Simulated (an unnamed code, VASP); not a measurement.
# Cross-check of ZnWO4 between VASP and the unnamed code, part 2 of 2

Wanted: the spread between two codes on one cell, functional and k mesh. The cell is taken from a series of runs on this material, whose earlier steps may have relaxed, scaled, displaced or heated it; both programs get it as it stands.

VASP 6.6.1 and the unnamed code.

So far: Starting point; VASP: G0W0 gap, LDA.

## (3) the unnamed code: G0W0 gap, LDA

Level of this step: the unnamed code beside VASP: G0W0 on Kohn-Sham DFT, plane waves, LDA (unnamed code).

The unnamed code runs on its default PAW (the set named soft_2) files.

The same cell, functional (in two slightly different forms) and mesh now go to the unnamed code, which takes its cutoff from its data sets.

File input.yaml:

```yaml
crystal:
  lattice:
    - [4.6062688134, 0.0, 0.009460519]
    - [0.0, 5.6418097085, 0.0]
    - [-0.0420077901, 0.0, 4.8672841519]
  atoms:
    - { symbol: Zn, position: [0.5, 0.6756147325, 0.25] }
    - { symbol: Zn, position: [0.5, 0.3243852675, 0.75] }
    - { symbol: W, position: [0.0, 0.1817616171, 0.25] }
    - { symbol: W, position: [0.0, 0.8182383829, 0.75] }
    - { symbol: O, position: [0.2186025074, 0.10604408, 0.9329128039] }
    - { symbol: O, position: [0.7813974926, 0.10604408, 0.5670871961] }
    - { symbol: O, position: [0.7813974926, 0.89395592, 0.0670871961] }
    - { symbol: O, position: [0.2186025074, 0.89395592, 0.4329128039] }
    - { symbol: O, position: [0.2590044767, 0.3780806908, 0.4038659172] }
    - { symbol: O, position: [0.7409955233, 0.3780806908, 0.0961340828] }
    - { symbol: O, position: [0.7409955233, 0.6219193092, 0.5961340828] }
    - { symbol: O, position: [0.2590044767, 0.6219193092, 0.9038659172] }
kpoints:
  mp_grid: { grid: [4, 2, 4] }
hamiltonian:
  xc: lda
scf:
  occupations: { method: fixed }
gw:
  n_empty_bands: 270
  ecut_chi: 96
  qp_bands: [v4, c4]
  qp_kpoints: band_edges
  screening: { model: contour_deformation }
```

Started as:

```sh
> dft run input.yaml --threads 3 --pin off --max-ram 92160MiB --backend cuda --events-out ev --progress --plain --runs-dir out --devices 1 --max-vram 13GiB
```

Numbers of over 12 decimals in the logs are rounded to 6 here.

The log of the run:

```text
GPUs: using 1 of 1 available (devices: 1).
Engine: dft, x86_64-unknown-linux-gnu
Pseudopotentials: kind: paw
Pseudopotential: Zn, paw, valence charge 12, recommended cutoff 420 eV (normal), Zn.paw
Pseudopotential: W, paw, valence charge 14, recommended cutoff 420 eV (normal), W.paw
Pseudopotential: O, paw, valence charge 6, recommended cutoff 420 eV (normal), O.paw
Functional definition: SPW92
  exchange = slater_x
  correlation = pw_c
device memory: the entry about to start is reckoned to put 2.2 GiB on a device that reports 60.0 GiB free (of which the cap on the GPU budget leaves the run 13.0 GiB)
GPU FFT provider: cuFFT
GPU libraries: cuBLAS 13.8.2, cuFFT 12.4.0, cuSOLVER 12.3.4
Crystal: 12 atoms, lattice volume = 126.492 Å³
Basis set: ecut = 420 eV, 2489 PW (Γ)
Bands: 62, of which v1, the nominal top of the filled ones, is band 50 counted from 1 (49 counted from 0)
Symmetry: 4 space group operations
Space group: P2/c (ITA 13), of the structure as read, at distance tolerance 5.0e-5 Å
k-points: 20 of 32
Non-local potential: Zn, projectors of the file, l = 0: 2, l = 1: 2, l = 2: 3, l = 3: 1
Non-local potential: W, projectors of the file, l = 0: 3, l = 1: 2, l = 2: 2, l = 3: 1
Non-local potential: O, projectors of the file, l = 0: 2, l = 1: 2, l = 2: 1
PAW form: soft (Blöchl's): semilocal exchange-correlation on the pseudo side does not see the compensation charge
PAW frozen core: Zn, regenerated for the run's functional, and the local potential with it (the file was generated under x = pbe(κ = 0.804, μ = 0.219515), c = pbe(β = 0.066725))
PAW frozen core: W, regenerated for the run's functional, and the local potential with it (the file was generated under x = pbe(κ = 0.804, μ = 0.219515), c = pbe(β = 0.066725))
PAW frozen core: O, regenerated for the run's functional, and the local potential with it (the file was generated under x = pbe(κ = 0.804, μ = 0.219515), c = pbe(β = 0.066725))
PAW one-centre angular grid: Zn, 590 points (default); XC on 64 Gauss nodes
PAW one-centre angular grid: W, 590 points (default); XC on 64 Gauss nodes
PAW one-centre angular grid: O, 110 points (default); XC on 64 Gauss nodes
Initial density: superposition of atomic densities (neutral atoms: chi_scale 0, normalization atom), corrected by the library's trained network
Initial wavefunctions: pseudopotential atomic-orbital guess
GPU buffer pool allocated for 46080 grid points (all kernels)
GPU transforms: local potential and band sums: pruned to the plane-wave sphere, on 32×40×36
Functional: x = slater, c = lda
SCF iter   1: F=—  HF=-31198.133737 eV  |F-HF|=—  |Δ(HF+E_count)|=         —  Δρ=2.18e-2  dr2=5.48e-1  ethr=1.77e-3  ⟨swp⟩=5.0  Hψ=4366  notcnv=0  defer=191
preconditioner: auto → Resta (q_TF=auto, 2.623 Å⁻¹)  ε∞=7.5  [insulator: Δε(μ)=2.632 eV  Ē_g=11.883 eV  n_scr=38 (ndim 8)  ℏωp=30.3 eV  f_vac=0.023  ε∞_Penn≈7.5]
SCF iter   2: F=—  HF=-31198.022549 eV  |F-HF|=—  |Δ(HF+E_count)|=   1.11e-1  Δρ=6.50e-3  dr2=5.27e-2  ethr=5.48e-4  ⟨swp⟩=2.6  Hψ=2248  notcnv=0  defer=190
SCF iter   3: F=—  HF=-31198.013268 eV  |F-HF|=—  |Δ(HF+E_count)|=   9.28e-3  Δρ=2.87e-3  dr2=7.36e-3  ethr=5.27e-5  ⟨swp⟩=2.0  Hψ=1827  notcnv=0  defer=199
SCF iter   4: F=—  HF=-31198.011725 eV  |F-HF|=—  |Δ(HF+E_count)|=   1.54e-3  Δρ=1.33e-3  dr2=2.11e-3  ethr=7.36e-6  ⟨swp⟩=2.0  Hψ=1900  notcnv=0  defer=200
SCF iter   5: F=—  HF=-31198.011220 eV  |F-HF|=—  |Δ(HF+E_count)|=   5.05e-4  Δρ=2.81e-4  dr2=6.68e-5  ethr=2.11e-6  ⟨swp⟩=2.0  Hψ=1855  notcnv=0  defer=200
SCF iter   6: F=—  HF=-31198.011231 eV  |F-HF|=—  |Δ(HF+E_count)|=   1.06e-5  Δρ=1.41e-4  dr2=1.70e-5  ethr=6.68e-8  ⟨swp⟩=2.0  Hψ=2228  notcnv=0  defer=120
SCF iter   7: F=—  HF=-31198.011226 eV  |F-HF|=—  |Δ(HF+E_count)|=   5.10e-6  Δρ=5.02e-5  dr2=3.91e-6  ethr=1.70e-8  ⟨swp⟩=2.0  Hψ=1784  notcnv=0  defer=120
SCF iter   8: F=—  HF=-31198.011225 eV  |F-HF|=—  |Δ(HF+E_count)|=   2.15e-7  Δρ=1.69e-5  dr2=3.89e-7  ethr=3.91e-9  ⟨swp⟩=2.0  Hψ=1759  notcnv=0  defer=120
SCF iter   9: F=-31198.011225 eV  HF=-31198.011225 eV  |F-HF|=7.94e-9  |Δ(HF+E_count)|=  2.11e-10  Δρ=4.33e-6  dr2=3.08e-8  ethr=1.00e-10  ⟨swp⟩=9.2  Hψ=4046  notcnv=0
SCF 1 converged in 9 iterations: F = -31198.011225 eV  dr2 = 3.08e-8
  greatest PAW one-centre occupation: 1.000 electrons in one spin orbital (limit 2), on the W atom at site 3 (counted from 0), in its partial waves of l = 0
device memory: the entry about to start is reckoned to put 2.2 GiB (of the 2.4 GiB reckoned in all, the device holds 0.2 GiB already) on a device that reports 62.0 GiB free (of which the cap on the GPU budget leaves the run 12.8 GiB)
NSCF: frozen V_eff on 20 k-points, pencils in batches of 32, up to order 248
[...]
6    53     12.7600   -17.6121    -4.1343   -23.0604  0.7713    14.1022    14.0740  root
     6    54     12.9439   -16.2798    -4.4606   -22.0847  0.7731    14.3195    14.2883  root
     7    47      8.4218   -27.8635     4.9674   -22.5842  0.7382     8.1081     8.1098  root
     7    48      8.4938   -28.6353     4.9885   -23.3154  0.7443     8.1606     8.1624  root
     7    49      8.7743   -30.2311     5.1125   -24.6961  0.7464     8.3491     8.3519  root
     7    50      8.9616   -32.1372     5.1930   -26.4240  0.7490     8.4374     8.4415  root
     7    51     12.4839   -16.6754    -4.2554   -22.2661  0.7771    13.8468    13.8193  root
     7    52     12.6905   -16.3405    -4.1835   -21.8685  0.7753    14.0628    14.0350  root
     7    53     12.7552   -16.2149    -4.3421   -21.9045  0.7734    14.1324    14.1026  root
     7    54     13.0162   -16.3818    -4.3993   -22.1270  0.7714    14.3942    14.3622  root
     8    47      8.4323   -30.6248     5.1785   -24.9924  0.7458     7.9750     7.9784  root
     8    48      8.5105   -27.8421     4.8433   -22.6942  0.7426     8.2045     8.2060  root
     8    49      8.8342   -30.3444     5.0664   -24.8805  0.7476     8.4342     8.4367  root
     8    50      8.9459   -31.3249     5.1121   -25.7548  0.7478     8.4848     8.4879  root
     8    51     12.3235   -15.5265    -4.1963   -21.0220  0.7846    13.6460    13.6227  root
     8    52     12.7895   -16.2297    -4.3600   -21.9331  0.7737    14.1626    14.1329  root
     8    53     12.7932   -16.5966    -4.2329   -22.1222  0.7777    14.1119    14.0859  root
     8    54     13.0671   -17.1077    -4.2548   -22.6857  0.7659    14.4227    14.3903  root
     9    47      8.2470   -30.0423     5.0804   -24.5239  0.7434     7.8058     7.8091  root
     9    48      8.5271   -26.9128     4.9545   -21.7020  0.7379     8.2695     8.2707  root
     9    49      8.7749   -31.3240     5.1188   -25.7353  0.7496     8.3016     8.3050  root
     9    50      9.0077   -28.8351     4.8967   -23.6450  0.7454     8.7131     8.7144  root
     9    51     12.4068   -16.0649    -4.3663   -21.7456  0.7808    13.7469    13.7212  root
     9    52     12.5357   -15.7633    -4.2149   -21.2634  0.7811    13.8452    13.8209  root
[...]
19    47      8.1065   -30.2100     5.1271   -24.5631  0.7436     7.5817     7.5867  root
    19    48      8.1065   -30.2100     5.1271   -24.5631  0.7436     7.5817     7.5867  root
    19    49      8.6635   -28.5544     5.0188   -23.1953  0.7407     8.3214     8.3233  root
    19    50      8.6635   -28.5544     5.0188   -23.1953  0.7407     8.3214     8.3233  root
    19    51     12.6785   -15.8843    -4.5563   -21.7719  0.7771    14.0388    14.0098  root
    19    52     12.6785   -15.8843    -4.5563   -21.7719  0.7771    14.0388    14.0098  root
    19    53     13.0006   -17.1374    -4.1603   -22.5906  0.7710    14.3219    14.2935  root
    19    54     13.0006   -17.1374    -4.1603   -22.5906  0.7710    14.3219    14.2935  root
```

The job ended after 28 s (1 × NVIDIA H100 80GB HBM3 (shared by up to 6 runs) with 3 threads of AMD EPYC 7R13 (Zen 3), shared host; peak memory 1.6 GiB).

The column dr2 measures how far the density is from self-consistency, as an energy; F and HF (Harris–Foulkes) agree once it is small.

## (4) Side by side

Known differences besides the potentials themselves: the two LDA forms differ slightly; fixed occupations in the unnamed code, narrow Gaussian smearing in VASP; the data sets hold 100 valence electrons in the unnamed code (on its default PAW (the set named soft_2) files) and 116 in VASP; the cutoff is 420 eV in the unnamed code and 440 eV in VASP; VASP's log shows a relativistic correction to its local exchange, the unnamed code's none; the unnamed code integrates over frequency by contour deformation, VASP on a grid of NOMEGA points. Total energies have different zeros and are not compared.

Both answers:

```csv
quantity,unnamed code,VASP,difference
G0W0 gap on the mesh (eV),4.49,4.82,-0.33
Kohn-Sham gap under it (eV),2.87,2.87,0.00
```

VASP's log warns that its frequency grid doesn't suit quasiparticle energies on this mesh.

## (5) Outcome

| Property | Result |
| --- | --- |
| difference in G0W0 gap on the mesh (G0W0 gap, LDA) | -0.33 eV |

What this shows: The difference in G0W0 gap on the mesh is -0.33 eV (G0W0 gap, LDA). The data sets hold unlike numbers of valence electrons (100 in the unnamed code and 116 in VASP), so part of the differences comes from the potentials. What causes the difference of the G0W0 gap, LDA pair stays open here. How closely two codes agree says nothing of how well the functional describes the real material.

## A fault in the set-up: too few frequencies

The run discussed here is from an earlier part, so its input isn't shown above.

The log of VASP's G0W0 run holds a warning that should have been acted on:

```text
 -----------------------------------------------------------------------------
|                                                                             |
|           W    W    AA    RRRRR   N    N  II  N    N   GGGG   !!!           |
|           W    W   A  A   R    R  NN   N  II  NN   N  G    G  !!!           |
|           W    W  A    A  R    R  N N  N  II  N N  N  G       !!!           |
|           W WW W  AAAAAA  RRRRR   N  N N  II  N  N N  G  GGG   !            |
|           WW  WW  A    A  R   R   N   NN  II  N   NN  G    G                |
|           W    W  A    A  R    R  N    N  II  N    N   GGGG   !!!           |
|                                                                             |
|     Automatic setting of frequency mesh for GW failed. Frequency mesh       |
|     properly not suitable for determining QP energies. Consider             |
|     increasing number of kpoints.                                           |
|                                                                             |
 -----------------------------------------------------------------------------
```

The input set NOMEGA = 64 and nothing else about the grid, which reaches 434 eV with a spacing of 1.27 eV near 10 eV. Its first step, 1.34 eV, is too large beside a starting gap of 2.87 eV. The warning suggests more k points, but the grid itself can be refined on the same mesh. A coarse grid also brings a wide broadening, because the default CSHIFT goes as OMEGAMAX/NOMEGA, and that shifts the quasiparticle levels.

The cure is more frequencies, with the end of the grid's dense part (OMEGAMAX) set by hand. CSHIFT is fixed as well, or the broadening would change with every grid. After a fresh ground state and empty bands, the GW step runs with these changes:

```diff
-NOMEGA = 64
+NOMEGA = 384
+MAXMEM = 1400
+OMEGAMAX = 30
+CSHIFT = 0.2
```

MAXMEM only caps each rank's memory. One finer run alone wouldn't show convergence, so it is part of a series:

| run | NOMEGA | OMEGAMAX (eV) | CSHIFT (eV) | spacing near 10 eV (eV) | grid warning | gap (eV) |
| --- | --- | --- | --- | --- | --- | --- |
| first run | 64 | default | default | 1.27 | yes | 4.825 |
| the same again | 64 | default | default | 1.27 | yes | 4.825 |
| test | 192 | 30 | 0.4 | 0.31 | no | 4.489 |
| test | 192 | 30 | 0.2 | 0.31 | no | 4.483 |
| rerun | 384 | 30 | 0.2 | 0.15 | no | 4.476 |

Doubling the grid from 192 to 384 points moves the gap by 7 meV, and the warning is gone. Halving the broadening from 0.4 to 0.2 eV moves it by 6 meV. So the frequency integration is now good to about 0.02 eV. The first run was on 16 MPI ranks of Intel Xeon Platinum 8259CL at 2.50GHz (Skylake/Cascade Lake), shared host. The new runs used another build of VASP 6.6.1, on 28 MPI ranks of AMD EPYC (Zen 3) in a virtual machine, shared host.

The quasiparticle gap on this mesh is 4.48 eV, not 4.82 eV: the first grid put it 0.35 eV (8 %) too high. The GW correction to the starting gap is +1.61 eV in place of +1.96 eV. Anything else that rests on VASP's first quasiparticle levels still carries the first grid's error. The reruns keep the bands, response cutoff and k mesh of the first, so they say nothing about convergence in those.

Beside the unnamed code, whose run is unchanged:

| quantity (eV) | unnamed code | VASP, first | VASP, rerun | difference, first | difference, rerun |
| --- | --- | --- | --- | --- | --- |
| G0W0 gap | 4.49 | 4.82 | 4.48 | -0.33 | +0.02 |

The two programs' G0W0 gaps were 0.33 eV apart, and now are 0.02 eV apart. Most of the first difference came from VASP's frequency grid.

[Lines on the potential files, build, host, timing and source positions are cut from VASP's logs without a mark.]

[Logs are printed without paths, hosts, clocks, repeated set-up lines and the standing remarks that a program may print on its own settings, such as how far it seeks lower states.]

[Hosts, paths, dates, database ids (printed as entryN), source tags and the programs' standing remarks are cut or masked in the printed files.]
